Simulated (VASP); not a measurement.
# PbS (F-43m) in VASP: G0W0 quasiparticle levels with PBE

Aim: the G0W0 quasiparticle levels of PbS with PBE.

Everything below comes from runs of VASP 6.6.1. Logs are shortened: lines on timing, memory, paths and dates and some standing lists are left out, and cuts for length are marked.

### Step 1. The cell of the first run

It takes space group F-43m (No. 216, cubic). The conventional cell has a = 6.602 Å, b = 6.602 Å, c = 6.602 Å, α = 90.00°, β = 90.00°, γ = 90.00°. Pb (site symmetry -43m) has 4 S at 2.86 Å within 3.8 Å. S (site symmetry -43m) has 4 Pb at 2.86 Å within 3.8 Å.

### Step 2. G0W0 quasiparticle levels, PBE

Contents of POSCAR:

```
PbS
1.0
    0.0000000000      3.3009774971      3.3009774971
    3.3009774971      0.0000000000      3.3009774971
    3.3009774971      3.3009774971      0.0000000000
Pb S
1 1
Direct
    0.0000000000      0.0000000000      0.0000000000
    0.2500000000      0.2500000000      0.2500000000
```

Contents of INCAR.step1:

```
SYSTEM = PbS
ALGO     = Normal         ! electronic algorithm
EDIFF    = 1E-8           ! SCF threshold, eV
ENCUT    = 500            ! plane-wave cutoff, eV
GGA      = PE             ! functional
ISMEAR   = 0              ! smearing method
LASPH    = .TRUE.         ! aspherical terms in the spheres
LCHARG   = .FALSE.        ! write CHGCAR
LREAL    = .FALSE.        ! projectors in reciprocal space
LWAVE    = .TRUE.         ! write WAVECAR
NELM     = 60             ! most SCF steps
PREC     = Accurate       ! precision mode
SIGMA    = 0.01           ! smearing width, eV
```

Contents of INCAR.step2:

```
SYSTEM = PbS
ALGO     = Exact          ! electronic algorithm
EDIFF    = 1E-8           ! SCF threshold, eV
ENCUT    = 500            ! plane-wave cutoff, eV
GGA      = PE             ! functional
ISMEAR   = 0              ! smearing method
ISTART   = 1            
LASPH    = .TRUE.         ! aspherical terms in the spheres
LCHARG   = .FALSE.        ! write CHGCAR
LOPTICS  = .TRUE.         ! frequency-dependent dielectric function
LREAL    = .FALSE.        ! projectors in reciprocal space
LWAVE    = .TRUE.         ! write WAVECAR
NBANDS   = 51             ! bands
NELM     = 1              ! most SCF steps
PREC     = Accurate       ! precision mode
SIGMA    = 0.01           ! smearing width, eV
```

Contents of INCAR.step3:

```
SYSTEM = PbS
ALGO     = EVGW0          ! electronic algorithm
EDIFF    = 1E-8           ! SCF threshold, eV
ENCUT    = 500            ! plane-wave cutoff, eV
ENCUTGW  = 60.0           ! cutoff of the response function
GGA      = PE             ! functional
ISMEAR   = 0              ! smearing method
ISTART   = 1            
LASPH    = .TRUE.         ! aspherical terms in the spheres
LCHARG   = .FALSE.        ! write CHGCAR
LREAL    = .FALSE.        ! projectors in reciprocal space
LWAVE    = .FALSE.        ! write WAVECAR
NBANDS   = 51             ! bands
NBANDSGW = 19           
NELMGW   = 1            
NOMEGA   = 48             ! frequency points
PREC     = Accurate       ! precision mode
PRECFOCK = Fast         
SIGMA    = 0.01           ! smearing width, eV
```

Contents of KPOINTS:

```
k-points
0
G
  2 2 2
  0 0 0
```

Potentials or basis: VASP PAW PBE potentials, release 64 (Pb_d_GW, S_GW).

Started as:

```sh
> cat potpaw_PBE.64/Pb_d_GW/POTCAR potpaw_PBE.64/S_GW/POTCAR > POTCAR
> cp INCAR.step1 INCAR
> mpirun -np 1 vasp_std > vasp.out
> cp INCAR.step2 INCAR
> mpirun -np 1 vasp_std > vasp.out
> cp INCAR.step3 INCAR
> mpirun -np 1 vasp_std > vasp.out
```

OUTCAR:

```text
SYSTEM = PbS
   EDIFF = 1E-8
   ENCUT = 500
   ENCUTGW = 60.0
   GGA = PE
   ISMEAR = 0
   ISTART = 1
   LASPH = .TRUE.
   LREAL = .FALSE.
   NELMGW = 1
   PREC = Accurate
   PRECFOCK = Fast

 ion  position               nearest neighbor table
   1  0.000  0.000  0.000-
   2  0.250  0.250  0.250-

  LATTYP: Found a face centered cubic cell.
 ALAT       =     6.6019549942

  Lattice vectors:

 A1 = (   0.0000000000,   3.3009774971,   3.3009774971)
 A2 = (   3.3009774971,   0.0000000000,   3.3009774971)
 A3 = (   3.3009774971,   3.3009774971,   0.0000000000)

Analysis of symmetry for initial positions (statically):
=====================================================================
 Subroutine PRICEL returns:
 Original cell was already a primitive cell.

 Routine SETGRP: Setting up the symmetry group for a
 face centered cubic supercell.

 Subroutine GETGRP returns: Found 24 space group operations
 (whereof 24 operations were pure point group operations)
 out of a pool of 48 trial point group operations.

The static configuration has the point symmetry T_d .

Analysis of symmetry for dynamics (positions and initial velocities):
=====================================================================
 Subroutine PRICEL returns:
 Original cell was already a primitive cell.

 Routine SETGRP: Setting up the symmetry group for a
 face centered cubic supercell.

 Subroutine GETGRP returns: Found 24 space group operations
 (whereof 24 operations were pure point group operations)
 out of a pool of 48 trial point group operations.

The dynamic configuration has the point symmetry T_d .

 Subroutine INISYM returns: Found 24 space group operations
 (whereof 24 operations are pure point group operations),
 and found     1 'primitive' translations

----------------------------------------------------------------------------------------

                                     Primitive cell

  volume of cell :      71.9379

  direct lattice vectors                    reciprocal lattice vectors
     0.000000000  3.300977497  3.300977497    -0.151470284  0.151470284  0.151470284
     3.300977497  0.000000000  3.300977497     0.151470284 -0.151470284  0.151470284
     3.300977497  3.300977497  0.000000000     0.151470284  0.151470284 -0.151470284

  length of vectors
     4.668287145  4.668287145  4.668287145     0.262354228  0.262354228  0.262354228

  position of ions in fractional coordinates (direct lattice)
     0.000000000  0.000000000  0.000000000
     0.250000000  0.250000000  0.250000000

  ion indices of the primitive-cell ions
   primitive index   ion index
                 1           1
                 2           2

----------------------------------------------------------------------------------------

 KPOINTS: k-points

Automatic generation of k-mesh.
 Grid dimensions read from file:
 generate k-points for:    2    2    2

 Generating k-lattice:

  Cartesian coordinates                     Fractional coordinates (reciprocal lattice)
    -0.075735142  0.075735142  0.075735142     0.500000000  0.000000000  0.000000000
     0.075735142 -0.075735142  0.075735142     0.000000000  0.500000000  0.000000000
     0.075735142  0.075735142 -0.075735142     0.000000000  0.000000000  0.500000000

  Length of vectors
     0.131177114  0.131177114  0.131177114

  Shift w.r.t. Gamma in fractional coordinates (k-lattice)
     0.000000000  0.000000000  0.000000000

 Subroutine IBZKPT returns following result:
 ===========================================

 Found      3 irreducible k-points:

 Following reciprocal coordinates:
            Coordinates               Weight
  0.000000  0.000000  0.000000      1.000000
  0.500000  0.000000  0.000000      4.000000
  0.500000  0.500000  0.000000      3.000000
   k-points           NKPTS =      3   k-points in BZ     NKDIM =      8   number of bands    NBANDS=     51
   number of dos      NEDOS =    301   number of ions     NIONS =      2
   total plane-waves  NPLWV =  46656
   dimension x,y,z NGX =    36 NGY =   36 NGZ =   36
   dimension x,y,z NGXF=    72 NGYF=   72 NGZF=   72
   ions per type =               1   1
   NGX,Y,Z   is equivalent  to a cutoff of  12.82, 12.82, 12.82 a.u.
   NGXF,Y,Z  is equivalent  to a cutoff of  25.64, 25.64, 25.64 a.u.
 SYSTEM =  PbS
   PREC   = accura    normal or accurate (medium, high low for compatibility)
   ISTART =      1    job   : 0-new  1-cont  2-samecut
   ICHARG =      0    charge: 1-file 2-atom 10-const
   ISPIN  =      1    spin polarized calculation?
   LNONCOLLINEAR =      F non collinear calculations
   LSORBIT =      F    spin-orbit coupling
   LASPH  =      T    aspherical Exc in radial PAW
   ENCUT  =  500.0 eV  36.75 Ry    6.06 a.u.   8.51  8.51  8.51*2*pi/ulx,y,z
   NELM   =     60;   NELMIN=  2; NELMDL=  0     # of ELM steps
   EDIFF  = 0.1E-07   stopping-criterion for ELM
   LREAL  =      F    real-space projection
   EDIFFG = 0.1E-06   stopping-criterion for IOM
   NSW    =      0    number of steps for IOM
   IBRION =     -1    ionic relax: 0-MD 1-quasi-New 2-CG
   NFREE  =      0    steps in history (QN), initial steepest desc. (CG)
   ISIF   =      0    stress and relaxation
   ISYM   =      3    0-nonsym 1-usesym 2-fastsym
   POTIM  = 0.5000    time-step for ionic-motion
   TEBEG  =    0.0;   TEEND  =   0.0 temperature during run
   PSTRESS=    0.0 pullay stress
   NELECT =      22.0000    total number of electrons
   NUPDOWN=      -1.0000    fix difference up-down
   EMIN   =  10.00;   EMAX   =-10.00  energy-range for DOS
   EFERMI =   0.00;   METHOD = LEGACY
   ISMEAR =     0;   SIGMA  =   0.01  broadening in eV -4-tet -1-fermi 0-gaus
   EFERMI_NEDOS =   21; number of points for ismear=-14 and -15
   IALGO  =     38    algorithm
   IMIX   =      4    mixing-type and parameters
     AMIX     =   0.40;   BMIX     =  1.00
     AMIX_MAG =   1.60;   BMIX_MAG =  1.00
  volume/ion in A,a.u.               =      35.97       242.73
  Fermi-wavevector in a.u.,A,eV,Ry     =   1.102969  2.084308 16.552029  1.216540
  Thomas-Fermi vector in A             =   2.239420
   LORBIT       =      0    0 simple, 1 ext, 2 COOP (PROOUT), +10 PAW based schemes
   GGA     = PE    functional components
   LHFCALC =     T    Hartree Fock is set to
   PRECFOCK=fast      Normal, Fast or Accurate (Low or Medium for compatibility)
   ENCUT4O =  -1.0   cutoff for four orbital integrals eV
   NKREDX  =     1    reduce k-point grid by
   NKREDY  =     1    reduce k-point grid by
   NKREDZ  =     1    reduce k-point grid by
   AEXX    =    1.0000 exact exchange contribution
   HFSCREEN=    0.0000 screening length (either q_TF or 0.3 A-1)
   HFSCREENC=   0.0000 screening length for correlation (either q_TF or 0.3 A-1)
   ENCUTFOCK=  -1.0 apply spherical cutoff to Coloumb kernel
   IVDW    =     0    specifies the selected vdW correction
   LEPSILON=     F    determine dielectric tensor
   LRPA    =     F    only Hartree local field effects (RPA)
   LRPAFORCE           =     F    calculate RPA forces
   ENCUTGW             =  60.0    cutoff for response function in eV
   ENCUTGWSOFT         =  48.0    soft cutoff for Coulomb kernel in GW response function in eV
   ENCUTLF             =  -1.0    cutoff for local field effects
   NELMGW              =     1    number of iterations in solving QP/BSE equation
   NELMHF              =     1    number of iterations in the inner HF iteration
   NKREDLFX            =     1    NKREDLFY  =   1   NKREDLFZ  =   1
 non-spin polarized calculation
 Gauss-broadening in eV      SIGMA  =   0.01
  energy-cutoff  :      500.00
  volume of cell :       71.94
 maximum number of plane-waves:      1850
 NGX is ok and might be reduce to    36
  NGX = 20; NGY = 20; NGZ = 20
   NGX = 17   NGY = 17   NGZ = 17
 maximum number of plane-waves:        80
 NGX is ok and might be reduce to    14

 QP shifts <psi_nk| G(iteration)W_0 |psi_nk>: iteration 1
 for sc-GW calculations column KS-energies equals QP-energies in previous step
 and V_xc(KS)=  KS-energies - (<T + V_ion + V_H > + <T+V_H+V_ion>^1  + <V_x>^1)

 k-point   1 :       0.0000    0.0000    0.0000
  band No.  KS-energies  QP-energies   sigma(KS)   V_xc(KS)     V^pw_x(r,r')   Z            occupation Imag(sigma)

      1    -137.9328    -166.3937     -30.3178       5.4456     -36.1871       0.7958       2.0000       1.1803
      2     -15.2557     -24.2297     -20.8484      -9.8747     -25.3418       0.8178       2.0000       1.1386
      3     -15.2557     -24.2297     -20.8484      -9.8747     -25.3418       0.8178       2.0000       1.1386
      4     -15.2557     -24.2297     -20.8484      -9.8747     -25.3418       0.8178       2.0000       1.1386
      5     -15.2186     -24.2035     -20.8490      -9.8508     -25.3135       0.8169       2.0000       1.1031
      6     -15.2186     -24.2035     -20.8490      -9.8508     -25.3135       0.8169       2.0000       1.1031
[... 11 lines left out ...]
     18      11.0056      11.7955      -5.2762      -6.1815      -1.9195       0.8726       0.0000      -0.9502
     19      11.0056      11.7955      -5.2762      -6.1815      -1.9195       0.8726       0.0000      -0.9502

 k-point   2 :       0.5000    0.0000    0.0000
  band No.  KS-energies  QP-energies   sigma(KS)   V_xc(KS)     V^pw_x(r,r')   Z            occupation Imag(sigma)

      1    -137.9329    -166.4789     -30.3177       5.4453     -36.1871       0.7982       2.0000       1.1803
      2     -15.2867     -24.1366     -20.7446      -9.9163     -25.2944       0.8173       2.0000       1.1777
      3     -15.2456     -24.2172     -20.8552      -9.8719     -25.3415       0.8168       2.0000       1.1302
      4     -15.2456     -24.2172     -20.8552      -9.8719     -25.3415       0.8168       2.0000       1.1302
      5     -15.2141     -24.1798     -20.8595      -9.8554     -25.3260       0.8148       2.0000       1.1026
      6     -15.2141     -24.1798     -20.8595      -9.8554     -25.3260       0.8148       2.0000       1.1026
[... 11 lines left out ...]
     18      10.1585      11.3656      -6.9101      -8.3200      -3.5991       0.8562       0.0000      -0.8996
     19      11.7713      13.1421      -7.1385      -8.7364      -3.6786       0.8578       0.0000      -0.9834

 k-point   3 :       0.5000    0.5000    0.0000
  band No.  KS-energies  QP-energies   sigma(KS)   V_xc(KS)     V^pw_x(r,r')   Z            occupation Imag(sigma)

      1    -137.9325    -166.4024     -30.3177       5.4480     -36.1869       0.7960       2.0000       1.1803
      2     -15.3107     -24.1320     -20.7061      -9.9251     -25.2731       0.8182       2.0000       1.1959
      3     -15.2281     -24.1974     -20.8650      -9.8680     -25.3445       0.8156       2.0000       1.1177
      4     -15.2281     -24.1974     -20.8650      -9.8680     -25.3445       0.8156       2.0000       1.1177
      5     -15.2281     -24.1974     -20.8650      -9.8680     -25.3445       0.8156       2.0000       1.1177
      6     -15.2092     -24.1629     -20.8597      -9.8533     -25.3249       0.8135       2.0000       1.0996
[... 11 lines left out ...]
     18      11.5162      13.0048      -7.2811      -9.0245      -3.9196       0.8538       0.0000      -0.9002
     19      11.5162      13.0048      -7.2811      -9.0245      -3.9196       0.8538       0.0000      -0.9002
```

It took 1.8 min on 1 thread of AMD EPYC 7R43 (Zen 3), shared host; peak memory 0.62 GiB.

Results:

* Quasiparticle gap: 2.67 eV
* Least direct quasiparticle gap: 2.67 eV
* Band gap of the starting levels on the mesh: 1.30 eV
* Least direct gap of the starting levels on the mesh: 1.30 eV

Caveat: the k points lie up to 0.82 Å⁻¹ apart, too coarse for converged energies, forces and pressures; screening cutoff and mesh are small and nothing is extrapolated, so the quasiparticle values aren't converged; the structure was generated, so it needn't be the stable form of PbS; spin-orbit coupling is left out, which moves the levels of the heavy elements.

Follow-up:

The output of the VASP run above holds a warning:

```
Automatic setting of frequency mesh for GW failed. Frequency mesh
properly not suitable for determining QP energies. Consider
increasing number of kpoints.
```

The frequency grid, with NOMEGA = 48 and OMEGAMAX left to VASP, is too coarse for a Kohn–Sham gap of 1.30 eV. The warning speaks of k-points, but it appears when OMEGAMAX/NOMEGA is more than about half the Kohn–Sham gap, and a denser frequency grid ends it on the same k mesh.

So the calculation was run again with these lines in the INCAR, all else as before:

```
NOMEGA = 96
OMEGAMAX = 30
```

The warning no longer appears. A third run, with NOMEGA = 192, tests whether that is enough.

|  | first run | second run | third run |
| --- | --- | --- | --- |
| quasiparticle gap (eV) | 2.67 | 1.81 | 1.79 |

The coarse grid made the gap 0.86 eV wider than the second run's. Refining further moves it by only 0.02 eV, so about 1.79 eV is the value to keep from these settings. The k mesh, the bands and the response cutoff are unchanged, so this says nothing about their convergence.

All runs used VASP 6.6.1, the later ones in a build with local bug fixes that don't change this comparison. The second took 43 s on one core of an Intel Xeon 6975P-C, on a shared host.
